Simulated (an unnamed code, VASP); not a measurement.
## One calculation of Al4Ag, two programs

Contents of INCAR:

```
  PREC = Accurate
  ENCUT = 500
  EDIFF = 1E-7
  ISMEAR = 0
  SIGMA = 0.1
  LREAL = False
  LASPH = True
  NELM = 120
  ALGO = Normal
  ISIF = 3
  LWAVE = False
  LCHARG = False
  GGA = PE
  IBRION = 2
  NSW = 90
  EDIFFG = -0.04
  GGA_COMPAT = False
  NELMIN = 4
```

KPOINTS

```
Automatic mesh
0
Gamma
  4 4 4
```

File POSCAR:

```
Al4Ag
1.0
   -2.7071985100      2.7071985100      2.7071985100
    2.7071985100     -2.7071985100      2.7071985100
    2.7071985100      2.7071985100     -2.7071985100
Al Ag
4 1
Direct
    0.0000000000      0.0000000000      0.5000000000
    0.5000000000      0.0000000000      0.0000000000
    0.5000000000      0.5000000000      0.5000000000
    0.0000000000      0.5000000000      0.0000000000
    0.0000000000      0.0000000000      0.0000000000
```

Input for the unnamed code:

```yaml
crystal:
  lattice:
    - [-2.70719851, 2.70719851, 2.70719851]
    - [2.70719851, -2.70719851, 2.70719851]
    - [2.70719851, 2.70719851, -2.70719851]
  atoms:
    - { symbol: Al, position: [0.0, 0.0, 0.5] }
    - { symbol: Al, position: [0.5, 0.0, 0.0] }
    - { symbol: Al, position: [0.5, 0.5, 0.5] }
    - { symbol: Al, position: [0.0, 0.5, 0.0] }
    - { symbol: Ag, position: [0.0, 0.0, 0.0] }
basis:
  ecutwfc: 420
kpoints:
  mp_grid: { grid: [4, 4, 4] }
hamiltonian:
  xc: pbe
scf:
  occupations: { method: gaussian, width: 0.1 }
  lower_state_search: "off"
output:
  forces: true
  stress: true
  eigenvalues: true
relax:
  adjacent_minimum: "off"
  f_tol: 0.04
  max_steps: 70
  cell: { stress_tol: 0.4 }
```

Change from the starting cell: species swapped into the NiHg4 type (Im-3m, No. 229).

Alike in both runs: task relaxation of cell and atoms; functional PBE; k mesh 4 × 4 × 4; occupations gaussian, width 0.1 eV; no spin polarisation.

|  | VASP | unnamed code |
| --- | --- | --- |
| version | VASP 6.6.1 | unnamed code |
| potentials or method | VASP PAW PBE potentials, release 64 (Al, Ag) | scalar-relativistic, plane waves, PAW |
| plane-wave cutoff (eV) | 500 | 420 |
| valence electrons in the cell | 23 | 31 |

The unnamed code gave:

* gap on the k mesh at the Fermi level, each at its own relaxed structure (eV): none
* relaxed volume (Å³/atom): 21.14
* relaxed length of the cell vector where the two differ most in proportion (Å): 5.159

Task: Which values does VASP return?

Result: gap on the k mesh at the Fermi level, each at its own relaxed structure (eV): none; relaxed volume (Å³/atom): 21.07; relaxed length of the cell vector where the two differ most in proportion (Å): 5.154.

A gap of «none» marks a metal or a gap that the smearing closes. VASP's potentials hold 23 valence electrons a cell and the unnamed code's 31, so a difference there can come from the potentials and not from the codes.

The k mesh is coarse, so the values compare programs but aren't converged. Noted on VASP's run: the volume moved by over 15 %; too few bands were computed for a metal, which may touch its energy and stress.

Run times:

|  | unnamed code | VASP |
| --- | --- | --- |
| wall time | 5.9 s | not given |
| run on | 1 thread | 1 core |
| processor | Intel Xeon Platinum 8559C (Emerald Rapids) | Intel Xeon (Emerald Rapids) |
| launch command | `dft run input.yaml --threads 1 --pin off --max-ram 2048MiB --backend cpu --events-out ev --progress --plain --runs-dir out` | `mpirun -np 1 vasp_std > vasp.out` |

Each time is that of a single run on a host shared with other jobs, which can slow it. The unnamed code's time covers its whole relaxation, of 8 steps. The unnamed code was a development build.

A second look at the settings:

There is a warning in the output of the VASP run above:

```
Your highest band is occupied at some k-points! Unless you are
performing a calculation for an insulator or semiconductor, without
unoccupied bands, you have included TOO FEW BANDS!! Please increase
the parameter NBANDS in file INCAR to ensure that the highest band
is unoccupied at all k-points. It is always recommended to include
a few unoccupied bands to accelerate the convergence of
molecular-dynamics runs (even for insulators or semiconductors),
since the presence of unoccupied bands improves wavefunction
prediction and helps to suppress 'band-crossings'.
```

With 15 bands the highest one wasn't always empty. A run without an empty band can't tell whether further states should be occupied, and if they should, its results are off.

The run was repeated with this line in the INCAR, all else as before:

```
NBANDS = 21
```

The warning no longer appears.

|  | first run | second run |
| --- | --- | --- |
| relaxed volume per atom (Å³) | 21.07 | 21.07 |
| relaxed length of the first cell vector (Å) | 5.154 | 5.154 |

Here the values hardly move, which could only be known by checking.

Both runs used VASP 6.6.1, the later one in a build with local bug fixes.
